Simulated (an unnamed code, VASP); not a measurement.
Two plane-wave programs on MgCd5O6

```
Mg Cd O
1.0
     3.30350    0.00000    0.00000
    -1.65175    2.86091    0.00000
     0.00000    0.00000   16.39605
Mg Cd O
1 5 6
Direct
  0.00000 0.00000 0.50000
  0.66667 0.33333 0.65730
  0.33333 0.66667 0.34270
  0.66667 0.33333 0.17138
  0.00000 0.00000 0.00000
  0.33333 0.66667 0.82862
  0.33333 0.66667 0.56916
  0.66667 0.33333 0.43084
  0.00000 0.00000 0.25708
  0.33333 0.66667 0.08566
  0.66667 0.33333 0.91434
  0.00000 0.00000 0.74292
```

Alike in both runs: functional PBE; k mesh 6 × 6 × 1; occupations gaussian, width 0.1 eV; no spin polarisation.

The unnamed code relaxed the structure, and its values are those at the end. VASP's run is a single point on that final structure, the one shown.

|  | VASP | unnamed code |
| --- | --- | --- |
| version | VASP 6.6.1 | unnamed code |
| potentials or method | VASP PAW PBE potentials, release 64 (Mg_sv, Cd_sv_GW, O), cutoff 600 eV | scalar-relativistic, plane waves, PAW |
| valence electrons in the cell | 146 | 146 |

|  | VASP | unnamed code | unnamed code less VASP |
| --- | --- | --- | --- |
| gap on the k mesh at the Fermi level (eV) | none | none | - |
| rms of the force components (eV/Å) | 0.003 | 0.001 | -0.0026 |

A gap of «none» marks a metal or a gap that the smearing closes.

The k mesh is coarse, so the values compare programs but aren't converged. Noted on VASP's run: the cutoff is short for stress, so the pressure is rough.

A closer look at the VASP input:

There is a fault in the input of the VASP run above. ENCUT = 600 eV leaves little margin over the default cutoff (ENMAX) of the Mg_sv potential. An incomplete basis shows most in the stress, where it acts as a false pressure (Pulay stress), and so also in a relaxed cell. The usual choice for stresses is about 1.3 times the largest ENMAX.

So the calculation was run again with this line in the INCAR, all else as before:

```
ENCUT = 650
```

|  | first run | second run |
| --- | --- | --- |
| pressure (GPa) | -0.73 | -0.35 |

With the change the pressure rises by 0.38 GPa. As far as this setting goes, the second run's values are the better ones. The other settings and the input cell are as before, and weren't tested.

Both runs used VASP 6.6.1, the later one in a build with local bug fixes that don't change this comparison.

Launch commands:

- VASP: `mpirun -np 1 vasp_std > vasp.out`
- unnamed code: `dft run input.yaml --threads 1 --pin off --max-ram 2560MiB --backend cpu --events-out ev --progress --plain --runs-dir out`
